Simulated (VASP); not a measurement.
Input of a VASP 6.6.1 run:

Contents of POSCAR:

```
CdS
1.0
    0.0000000000      2.7267765431      2.7267765431
    2.7267765431      0.0000000000      2.7267765431
    2.7267765431      2.7267765431      0.0000000000
Cd S
1 1
Direct
    0.0000000000      0.0000000000      0.0000000000
    0.5000000000      0.5000000000      0.5000000000
```

Contents of INCAR.step1:

```
SYSTEM = CdS
PREC = Accurate ; ENCUT = 500
EDIFF = 1E-8 ; ISMEAR = 0
SIGMA = 0.01 ; LREAL = .FALSE.
LASPH = .TRUE. ; NELM = 80
ALGO = Normal ; LWAVE = .TRUE.
LCHARG = .FALSE. ; GGA = PE
```

File INCAR.step2:

```
SYSTEM = CdS
PREC = Accurate ; ENCUT = 500
EDIFF = 1E-8 ; ISMEAR = 0
SIGMA = 0.01 ; LREAL = .FALSE.
LASPH = .TRUE. ; NELM = 1
ALGO = Exact ; LWAVE = .TRUE.
LCHARG = .FALSE. ; GGA = PE
NBANDS = 69 ; LOPTICS = .TRUE.
ISTART = 1
```

Contents of INCAR.step3:

```
SYSTEM = CdS
PREC = Accurate ; ENCUT = 500
EDIFF = 1E-8 ; ISMEAR = 0
SIGMA = 0.01 ; LREAL = .FALSE.
LASPH = .TRUE. ; ALGO = EVGW0
LWAVE = .FALSE. ; LCHARG = .FALSE.
GGA = PE ; NELMGW = 1
NBANDS = 69 ; ENCUTGW = 80.0
NOMEGA = 96 ; PRECFOCK = Fast
ISTART = 1 ; NBANDSGW = 17
OMEGAMAX = 30
```

Contents of KPOINTS:

```
regular mesh
0
G
  4 4 4
  0 0 0
```

Potentials or basis: VASP PAW PBE potentials, release 64 (Cd_GW, S_GW).

The run is started by

```bash
$ cat potpaw_PBE.64/Cd_GW/POTCAR potpaw_PBE.64/S_GW/POTCAR > POTCAR
$ cp INCAR.step1 INCAR
$ mpirun -np 1 vasp_std > vasp.out
$ cp INCAR.step2 INCAR
$ mpirun -np 1 vasp_std > vasp.out
$ cp INCAR.step3 INCAR
$ mpirun -np 1 vasp_std > vasp.out
```

(1) Estimate the quasiparticle gap.

(2) Estimate the least direct quasiparticle gap.

(3) Predict the band gap of the starting levels on the mesh.

## Answers

(1) 0.80 eV.

(2) 2.34 eV.

(3) 0.21 eV.

Caveat: the k points lie up to 0.50 Å⁻¹ apart; screening cutoff and mesh are small and nothing is extrapolated, so the quasiparticle values aren't converged; the structure was generated, so it needn't be the stable form of CdS.

The VASP run behind this (2 atoms in its input) took 2.9 min on one MPI rank of Intel Xeon Platinum 8375C (Ice Lake). The host was shared, so the time is rough.

A second look at the settings:

The output of the VASP run above holds a warning:

```
Automatic setting of frequency mesh for GW failed. Frequency mesh
properly not suitable for determining QP energies. Consider
increasing number of kpoints.
```

The frequency grid, with NOMEGA = 96 and OMEGAMAX = 30, is too coarse for a Kohn–Sham gap of 0.21 eV. The warning speaks of k-points, but it appears when OMEGAMAX/NOMEGA is more than about half the Kohn–Sham gap, and a denser frequency grid ends it on the same k mesh.

The run was repeated with this line in the INCAR, all else as before:

```
NOMEGA = 320
```

The warning no longer appears. A third run, with NOMEGA = 480, tests whether that is enough.

|  | first run | second run | third run |
| --- | --- | --- | --- |
| quasiparticle gap (eV) | 0.80 | 0.85 | 0.82 |
| least direct quasiparticle gap (eV) | 2.34 | 2.40 | 2.36 |

Here the coarse grid did little harm: the three values of the gap lie within 0.05 eV, and those of the direct gap within 0.06 eV. That could only be known by checking. The k mesh, the bands and the response cutoff are unchanged, so this says nothing about their convergence.

All runs used VASP 6.6.1, the later ones in a build with local bug fixes that don't change this comparison. The second took 73 s on one core of an Intel Xeon 6975P-C, on a shared host.
